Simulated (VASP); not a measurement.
Runs of VASP 6.6.1 on PmSe. Symmetry: F-43m, No. 216, cubic system. Conventional cell: a = 6.446 Å, b = 6.446 Å, c = 6.446 Å, α = 90.00°, β = 90.00°, γ = 90.00°. Pm (site symmetry -43m) is surrounded by 4 Se at 2.79 Å. Around Se (site symmetry -43m) lie 4 Pm at 2.79 Å. The cell comes from a database or a generator and needn't be the stable form of this composition.

```tsv
spin	fixed moment (μB)	gap on the mesh (eV)	pressure (GPa)	moment (μB)
off	-	none	-0.3	-
collinear, ferromagnetic start	-	none	(b)	4.91
collinear, zero start	-	none	2.1	4.87
collinear, random start	-	none	(a)	0.93
collinear, ferromagnetic start	0	-	1.2	0.00
```

Alike in all rows: task single point; level LDA+U; potentials or basis VASP PAW PBE potentials, recommended, but 4f in the valence; Pm f U = 4 eV; cell as given; k mesh 5 × 5 × 5; cutoff (eV) 520; smearing gaussian 0.05 eV.

Task: Fill in the values left out.

Result: (a) 1.7; (b) 2.5.

Caveats: the PAW data sets were made with another functional, which shifts forces and pressure a little; the magnetic or orbital state may not be the lowest (some runs); an odd number of electrons without spin polarisation forces a metal (some runs); a magnetic or distorted state may lie lower (some runs); the moment is held away from its start (some runs); the total moment is fixed, so each spin has its own Fermi level (some runs).

A k mesh can miss the band edges, and rows without SOC leave out spin-orbit coupling on Pm, Se.

A gap of «none» marks a metal or a gap under the smearing width.

Timing: 5 timed runs behind this (LDA+U single point; inputs of 2 atoms) took 30 s to 2.4 min of wall time each (median 61 s), on one MPI rank of Intel Xeon Platinum 8375C (Ice Lake). Launch command: `mpirun -np 1 vasp_std > vasp.out`. The hosts were shared, so the times are rough.

Checking the settings:

The output of one of the VASP runs behind these results (PmSe, LDA+U, 5×5×5 mesh) holds a warning:

```
Your highest band is occupied at some k-points! Unless you are
performing a calculation for an insulator or semiconductor, without
unoccupied bands, you have included TOO FEW BANDS!! Please increase
the parameter NBANDS in file INCAR to ensure that the highest band
is unoccupied at all k-points. It is always recommended to include
a few unoccupied bands to accelerate the convergence of
molecular-dynamics runs (even for insulators or semiconductors),
since the presence of unoccupied bands improves wavefunction
prediction and helps to suppress 'band-crossings'.
```

With 14 bands the highest one wasn't always empty. A run without an empty band can't tell whether further states should be occupied, and if they should, its results are off.

So the calculation was run again with this line in the INCAR, all else as before:

```
NBANDS = 20
```

The warning no longer appears.

|  | first run | second run |
| --- | --- | --- |
| energy per atom, σ → 0 (eV) | -6.8970 | -6.7669 |
| pressure (GPa) | 2.08 | 2.55 |
| size of the cell's net moment (μB) | 4.87 | 4.91 |

With the change the energy per atom rises by 0.1301 eV and the pressure rises by 0.47 GPa. The second run ends at a higher free energy than the first, so it may have settled in another state. The other settings and the input cell are as before, and weren't tested.

Both runs used VASP 6.6.1, the later one in a build with local bug fixes that don't change this comparison. The second took 48 s on one core of an Intel Xeon 6975P-C, on a shared host.
